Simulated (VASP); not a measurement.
# Ru (a cell with a defect) in VASP: single point with PBE

Aim: the single point of Ru (a cell with a defect) with PBE.

Everything below comes from runs of VASP 6.6.1. Logs are shortened: lines on timing, memory, paths and dates and some standing lists are left out, and cuts for length are marked.

## Step 1: The cell of the first run

The cell holds a defect, 15 atoms: a = 5.483 Å, b = 5.483 Å, c = 8.709 Å, α = 90.00°, β = 90.00°, γ = 120.00°.

## Step 2: Single point, PBE

INCAR

```
ALGO = Normal
EDIFF = 1E-6
ENCUT = 400
GGA = PE
GGA_COMPAT = False
ISIF = 2
ISMEAR = -1
LASPH = True
LCHARG = True
LELF = True
LREAL = False
LVHAR = True
LWAVE = False
NBANDS = 118
NELM = 120
PREC = Accurate
SIGMA = 0.5
```

KPOINTS

```
k-points
0
Gamma
  4 4 2
```

POSCAR

```
Ru
1.0
    5.4830553700      0.0000000600      0.0000000000
   -2.7415277300      4.7484652100      0.0000000000
    0.0000000000      0.0000000000      8.7086425000
Ru
15
Direct
    0.1709934178      0.3278545637      0.1366939796
    0.2473604164      0.2470775152      0.4980089606
    0.3278139364      0.1704378035      0.8593401325
    0.1666404080      0.8430593493      0.1174878863
    0.3252816722      0.7006489115      0.3657460965
    0.1737791168      0.7960070933      0.6303093737
    0.3328792483      0.6559639467      0.8788825583
    0.6562001884      0.3326466323      0.1170245535
    0.7967287092      0.1738252079      0.3656211631
    0.7003024496      0.3248481119      0.6301923635
    0.8435042918      0.1665234796      0.8783852363
    0.6645520593      0.8351043516      0.1222103215
    0.8274452613      0.6719874337      0.3739995068
    0.6724454293      0.8275471728      0.6219333266
    0.8350707880      0.6641345804      0.8737106845
```

Potentials or basis: VASP PAW PBE potentials, release 64 (Ru_pv).

Command:

```console
$ cat potpaw_PBE.64/Ru_pv/POTCAR > POTCAR
$ mpirun -np 1 vasp_std > vasp.out
```

OUTCAR:

```text
EDIFF = 1E-6
   ENCUT = 400
   GGA = PE
   ISIF = 2
   ISMEAR = -1
   LASPH = True
   LREAL = False
   NELM = 120
   PREC = Accurate

 ion  position               nearest neighbor table
   1  0.171  0.328  0.137-   4 2.65   8 2.65   5 2.67   9 2.68   7 2.73  11 2.73  12 2.74  12 2.75
                             3 2.84   8 2.84   4 2.84   2 3.23
   2  0.247  0.247  0.498-   9 2.57   6 2.57  10 2.57   5 2.58  14 3.02  13 3.02  13 3.05  14 3.05
                             1 3.23   3 3.23
   3  0.328  0.170  0.859-  11 2.65   7 2.65  10 2.67   6 2.68   8 2.73   4 2.73  15 2.74  15 2.75
                             1 2.84   7 2.84  11 2.84   2 3.23
   4  0.167  0.843  0.117-   5 2.59  15 2.64   1 2.65   7 2.67   8 2.68  12 2.73   3 2.73  12 2.75
                            13 2.75   8 2.80   1 2.84
   5  0.325  0.701  0.366-   2 2.58   6 2.59   9 2.59   4 2.59  13 2.66  12 2.67   1 2.67  14 2.79
                            13 2.84   9 2.89
   6  0.174  0.796  0.630-   2 2.57   5 2.59   7 2.59  10 2.59  14 2.65  15 2.67   3 2.68  13 2.79
                            14 2.84  10 2.89
   7  0.333  0.656  0.879-   6 2.59  12 2.64   3 2.65   4 2.67  11 2.68  15 2.73   1 2.73  15 2.75
                            14 2.76  11 2.80   3 2.84
   8  0.656  0.333  0.117-   9 2.59  15 2.64   1 2.65  11 2.67   4 2.68   3 2.73  12 2.73  12 2.75
                            13 2.76   4 2.80   1 2.84
   9  0.797  0.174  0.366-   2 2.57   5 2.59   8 2.59  10 2.59  13 2.65  12 2.67   1 2.68  14 2.79
                            13 2.84   5 2.89
  10  0.700  0.325  0.630-   2 2.57   6 2.59   9 2.59  11 2.59  14 2.65  15 2.67   3 2.67  13 2.79
                            14 2.84   6 2.89
  11  0.844  0.167  0.878-  10 2.59  12 2.64   3 2.65   8 2.67   7 2.68  15 2.73   1 2.73  15 2.75
                            14 2.75   7 2.80   3 2.84
  12  0.665  0.835  0.122-   7 2.64  11 2.64   9 2.67   5 2.67  13 2.68  15 2.70   4 2.73   8 2.73
                             1 2.74   1 2.75   8 2.75   4 2.75
  13  0.827  0.672  0.374-  14 2.61   9 2.65   5 2.66  12 2.68   4 2.75   8 2.76   6 2.79  10 2.79
                             5 2.84   9 2.84   2 3.02   2 3.05
  14  0.672  0.828  0.622-  13 2.61   6 2.65  10 2.65  15 2.68  11 2.75   7 2.76   9 2.79   5 2.79
                            10 2.84   6 2.84   2 3.02   2 3.05
  15  0.835  0.664  0.874-   8 2.64   4 2.64   6 2.67  10 2.67  14 2.68  12 2.70   7 2.73  11 2.73
                             3 2.74   3 2.75  11 2.75   7 2.75

  LATTYP: Found a hexagonal cell.
 ALAT       =     5.4830553700
 C/A-ratio  =     1.5882827935

  Lattice vectors:

 A1 = (   5.4830553700,   0.0000000600,   0.0000000000)
 A2 = (  -2.7415277300,   4.7484652100,   0.0000000000)
 A3 = (   0.0000000000,   0.0000000000,   8.7086425000)

Analysis of symmetry for initial positions (statically):
=====================================================================
 Subroutine PRICEL returns:
 Original cell was already a primitive cell.

 Routine SETGRP: Setting up the symmetry group for a
 hexagonal supercell.

 Subroutine GETGRP returns: Found  1 space group operations
 (whereof  1 operations were pure point group operations)
 out of a pool of 24 trial point group operations.

The static configuration has the point symmetry C_1 .

Analysis of symmetry for dynamics (positions and initial velocities):
=====================================================================
 Subroutine PRICEL returns:
 Original cell was already a primitive cell.

 Routine SETGRP: Setting up the symmetry group for a
 hexagonal supercell.

 Subroutine GETGRP returns: Found  1 space group operations
 (whereof  1 operations were pure point group operations)
 out of a pool of 24 trial point group operations.

The dynamic configuration has the point symmetry C_1 .

 Subroutine INISYM returns: Found  1 space group operations
 (whereof  1 operations are pure point group operations),
 and found     1 'primitive' translations

----------------------------------------------------------------------------------------

                                     Primitive cell

  volume of cell :     226.7391

  direct lattice vectors                    reciprocal lattice vectors
     5.483055370  0.000000060  0.000000000     0.182380065  0.105297182  0.000000000
    -2.741527730  4.748465210  0.000000000    -0.000000002  0.210594360  0.000000000
     0.000000000  0.000000000  8.708642500     0.000000000  0.000000000  0.114828459

  length of vectors
     5.483055370  5.483055366  8.708642500     0.210594360  0.210594360  0.114828459

  position of ions in fractional coordinates (direct lattice)
     0.170993418  0.327854564  0.136693980
     0.247360416  0.247077515  0.498008961
     0.327813936  0.170437804  0.859340133
     0.166640408  0.843059349  0.117487886
     0.325281672  0.700648911  0.365746096
     0.173779117  0.796007093  0.630309374
     0.332879248  0.655963947  0.878882558
     0.656200188  0.332646632  0.117024554
     0.796728709  0.173825208  0.365621163
     0.700302450  0.324848112  0.630192364
     0.843504292  0.166523480  0.878385236
     0.664552059  0.835104352  0.122210321
     0.827445261  0.671987434  0.373999507
     0.672445429  0.827547173  0.621933327
     0.835070788  0.664134580  0.873710684

  ion indices of the primitive-cell ions
   primitive index   ion index
                 1           1
                 2           2
                 3           3
                 4           4
                 5           5
                 6           6
                 7           7
                 8           8
                 9           9
                10          10
                11          11
                12          12
                13          13
                14          14
                15          15

----------------------------------------------------------------------------------------

 KPOINTS: k-points

Automatic generation of k-mesh.
 Grid dimensions read from file:
 generate k-points for:    4    4    2

 Generating k-lattice:

  Cartesian coordinates                     Fractional coordinates (reciprocal lattice)
     0.045595016  0.026324295  0.000000000     0.250000000  0.000000000  0.000000000
    -0.000000001  0.052648590  0.000000000     0.000000000  0.250000000  0.000000000
     0.000000000  0.000000000  0.057414230     0.000000000  0.000000000  0.500000000

  Length of vectors
     0.052648590  0.052648590  0.057414230

  Shift w.r.t. Gamma in fractional coordinates (k-lattice)
     0.000000000  0.000000000  0.000000000

 Subroutine IBZKPT returns following result:
 ===========================================

 Found     20 irreducible k-points:

 Following reciprocal coordinates:
            Coordinates               Weight
  0.000000  0.000000  0.000000      1.000000
  0.250000  0.000000  0.000000      2.000000
  0.000000  0.250000  0.000000      2.000000
 -0.250000  0.250000  0.000000      2.000000
  0.500000  0.000000  0.000000      1.000000
  0.000000  0.500000  0.000000      1.000000
[... 12 lines left out ...]
 -0.250000  0.500000  0.500000      2.000000
  0.500000  0.250000  0.500000      2.000000
   k-points           NKPTS =     20   k-points in BZ     NKDIM =     20   number of bands    NBANDS=    118
   number of dos      NEDOS =    301   number of ions     NIONS =     15
   total plane-waves  NPLWV =  77760
   dimension x,y,z NGX =    36 NGY =   36 NGZ =   60
   dimension x,y,z NGXF=    72 NGYF=   72 NGZF=  120
   ions per type =              15
   NGX,Y,Z   is equivalent  to a cutoff of  10.92, 10.92, 11.45 a.u.
   NGXF,Y,Z  is equivalent  to a cutoff of  21.83, 21.83, 22.91 a.u.
 SYSTEM =  unknown system
   PREC   = accura    normal or accurate (medium, high low for compatibility)
   ISTART =      0    job   : 0-new  1-cont  2-samecut
   ICHARG =      2    charge: 1-file 2-atom 10-const
   ISPIN  =      1    spin polarized calculation?
   LNONCOLLINEAR =      F non collinear calculations
   LSORBIT =      F    spin-orbit coupling
   LASPH  =      T    aspherical Exc in radial PAW
   ENCUT  =  400.0 eV  29.40 Ry    5.42 a.u.   8.94  8.94 14.20*2*pi/ulx,y,z
   NELM   =    120;   NELMIN=  2; NELMDL= -5     # of ELM steps
   EDIFF  = 0.1E-05   stopping-criterion for ELM
   LREAL  =      F    real-space projection
   EDIFFG = 0.1E-04   stopping-criterion for IOM
   NSW    =      0    number of steps for IOM
   IBRION =     -1    ionic relax: 0-MD 1-quasi-New 2-CG
   NFREE  =      0    steps in history (QN), initial steepest desc. (CG)
   ISIF   =      2    stress and relaxation
   ISYM   =      2    0-nonsym 1-usesym 2-fastsym
   POTIM  = 0.5000    time-step for ionic-motion
   TEBEG  =    0.0;   TEEND  =   0.0 temperature during run
   PSTRESS=    0.0 pullay stress
   NELECT =     210.0000    total number of electrons
   NUPDOWN=      -1.0000    fix difference up-down
   EMIN   =  10.00;   EMAX   =-10.00  energy-range for DOS
   EFERMI =   0.00;   METHOD = LEGACY
   ISMEAR =    -1;   SIGMA  =   0.50  broadening in eV -4-tet -1-fermi 0-gaus
   EFERMI_NEDOS =   21; number of points for ismear=-14 and -15
   IALGO  =     38    algorithm
   IMIX   =      4    mixing-type and parameters
     AMIX     =   0.40;   BMIX     =  1.00
     AMIX_MAG =   1.60;   BMIX_MAG =  1.00
  volume/ion in A,a.u.               =      15.12       102.01
  Fermi-wavevector in a.u.,A,eV,Ry     =   1.595778  3.015583 34.647337  2.546507
  Thomas-Fermi vector in A             =   2.693644
   LORBIT       =      0    0 simple, 1 ext, 2 COOP (PROOUT), +10 PAW based schemes
   GGA     = PE    functional components
   LHFCALC =     F    Hartree Fock is set to
   AEXX    =    0.0000 exact exchange contribution
   IVDW    =     0    specifies the selected vdW correction
   LEPSILON=     F    determine dielectric tensor
   LRPA    =     F    only Hartree local field effects (RPA)
 non-spin polarized calculation
  energy-cutoff  :      400.00
  volume of cell :      226.74
 maximum number of plane-waves:      4145
   NGX = 17   NGY = 17   NGZ = 29

 number of electron     210.0000013 magnetization

 Free energy of the ion-electron system (eV)
  ---------------------------------------------------
  ext. energy  EPLUGINS =         0.00000000
  ---------------------------------------------------
  free energy    TOTEN  =      -140.82637105 eV

  energy without entropy =     -126.71414517  energy(sigma->0) =     -133.77025811

 E-fermi :  11.1266     XC(G=0): -13.3872

 val. band max:       11.1123907941   @ k =   0.0000   0.2500   0.0000
 cond. band min:      11.1283798458   @ k =   0.0000   0.2500   0.5000
 fundamental gap:      0.0159890517
 Fermi energy:        11.1265825117

 k-point     1 :       0.0000    0.0000    0.0000
  band No.  band energies     occupation
      1     -32.3419      2.00000
      2     -32.2761      2.00000
      3     -32.2448      2.00000
      4     -32.2433      2.00000
      5     -32.2259      2.00000
      6     -32.1934      2.00000
[... 109 lines left out ...]
    116      12.6364      0.09310
    117      12.6809      0.08550

 k-point     2 :       0.2500    0.0000    0.0000
  band No.  band energies     occupation
      1     -32.3040      2.00000
      2     -32.2303      2.00000
      3     -32.1993      2.00000
      4     -32.1854      2.00000
      5     -32.1613      2.00000
      6     -32.1423      2.00000
[... 2153 lines left out ...]
  band No.  band energies     occupation
      1     -32.2146      2.00000
      2     -32.1748      2.00000
      3     -32.1560      2.00000
      4     -32.1319      2.00000
      5     -32.1047      2.00000
      6     -32.0850      2.00000
[... 109 lines left out ...]
    116      11.9418      0.32754
    117      11.9727      0.31097
 [bands above 117 left out]

------------------------ aborting loop because EDIFF is reached ----------------------------------------

  FORCE on cell =-STRESS in cart. coord.  units (eV):
  Direction    XX          YY          ZZ          XY          YZ          ZX
  --------------------------------------------------------------------------------------
  -------------------------------------------------------------------------------------
  Total       -5.8517049     -7.6307625     -6.9560224     -1.5194572     -1.3584842      2.3368025
  in kB      -41.3491552    -53.9202826    -49.1524530    -10.7367464     -9.5992834     16.5122491
  external PRESSURE =     -48.1406302 kB  Pullay stress =       0.0000000 kB

 VOLUME and BASIS-vectors are now :
 -----------------------------------------------------------------------------
  energy-cutoff  :      400.00
  volume of cell :      226.74
      direct lattice vectors                 reciprocal lattice vectors
     5.483055370  0.000000060  0.000000000     0.182380065  0.105297182  0.000000000
    -2.741527730  4.748465210  0.000000000    -0.000000002  0.210594360  0.000000000
     0.000000000  0.000000000  8.708642500     0.000000000  0.000000000  0.114828459

 POSITION                                       TOTAL-FORCE (eV/Angst)
 -----------------------------------------------------------------------------------
      0.03874      1.55681      1.19042        -0.015762      0.009624     -0.047291
      0.67892      1.17324      4.33698         0.002300      0.013002     -0.003121
      1.33016      0.80932      7.48369         0.020122     -0.004225      0.043933
     -1.39757      4.00324      1.02316         0.001342      0.010293     -0.010414
     -0.13731      3.32701      3.18515         0.013736      0.001286      0.003910
     -1.22943      3.77981      5.48914        -0.017055     -0.000323     -0.000181
      0.02685      3.11482      7.65387         0.004068     -0.013180      0.007171
      2.68602      1.57956      1.01913        -0.012143     -0.004198     -0.005022
      3.89196      0.82540      3.18406         0.002131     -0.015313     -0.000651
      2.94922      1.54253      5.48812         0.004921      0.014529      0.000603
      4.16845      0.79073      7.64954         0.001818      0.004272      0.012151
      1.35431      3.96546      1.06429         0.001279     -0.007660      0.020391
      2.69466      3.19091      3.25703         0.021558     -0.013950     -0.002925
      1.41831      3.92958      5.41620        -0.023244      0.008097      0.002519
      2.75800      3.15362      7.60883        -0.005072     -0.002256     -0.021074
 -----------------------------------------------------------------------------------
    total drift:                                0.000135      0.000202      0.000830

  FREE ENERGIE OF THE ION-ELECTRON SYSTEM (eV)
  ---------------------------------------------------
  free  energy   TOTEN  =      -140.8263710549 eV

  energy  without entropy=     -126.7141451682  energy(sigma->0) =     -133.77025811
```

Wall time 36 min (1 thread of Intel Xeon 8259CL, shared host); peak memory 0.42 GiB.

What came out:

| Quantity | Value |
| --- | --- |
| Free energy | -140.8264 eV |
| Pressure | -4.8 GPa |
| Largest force | 0.051 eV/Å |
| Band gap on the k mesh | zero (bands 105 and 106 overlap by 0.97 eV) |

Forces in eV/Å, atoms in the order of the input:
```
Ru  -0.016  0.010 -0.047
Ru   0.002  0.013 -0.003
Ru   0.020 -0.004  0.044
Ru   0.001  0.010 -0.010
Ru   0.014  0.001  0.004
Ru  -0.017  0.000  0.000
Ru   0.004 -0.013  0.007
Ru  -0.012 -0.004 -0.005
Ru   0.002 -0.015 -0.001
Ru   0.005  0.015  0.001
Ru   0.002  0.004  0.012
Ru   0.001 -0.008  0.020
Ru   0.022 -0.014 -0.003
Ru  -0.023  0.008  0.003
Ru  -0.005 -0.002 -0.021
```

Caveat: the k points lie up to 0.36 Å⁻¹ apart, too coarse for converged energies and pressures of a metal; so wide a smearing shifts energies and pressures.

The «fundamental gap» in VASP's log is the distance between the sampled levels on either side of the Fermi energy, which even a metal has on a finite mesh.

Follow-up:

There is a warning in the output of the VASP run above:

```
Your highest band is occupied at some k-points! Unless you are
performing a calculation for an insulator or semiconductor, without
unoccupied bands, you have included TOO FEW BANDS!! Please increase
the parameter NBANDS in file INCAR to ensure that the highest band
is unoccupied at all k-points. It is always recommended to include
a few unoccupied bands to accelerate the convergence of
molecular-dynamics runs (even for insulators or semiconductors),
since the presence of unoccupied bands improves wavefunction
prediction and helps to suppress 'band-crossings'.
```

With 118 bands the highest one wasn't always empty. A run without an empty band can't tell whether further states should be occupied, and if they should, its results are off.

So the calculation was run again with this line in the INCAR, all else as before:

```
NBANDS = 166
```

The warning no longer appears.

|  | first run | second run |
| --- | --- | --- |
| energy per atom, σ → 0 (eV) | -8.9180 | -8.8943 |
| pressure (GPa) | -4.81 | -3.66 |
| largest force on an atom (eV/Å) | 0.051 | 0.024 |

With the change the energy per atom rises by 0.0237 eV and the pressure rises by 1.15 GPa. As far as this setting goes, the second run's values are the better ones. The other settings and the input cell are as before, and weren't tested.

Both runs used VASP 6.6.1, the later one in a build with local bug fixes that don't change this comparison. The second took 14 min on one core of an Intel Xeon Platinum 8375C, on a shared host.
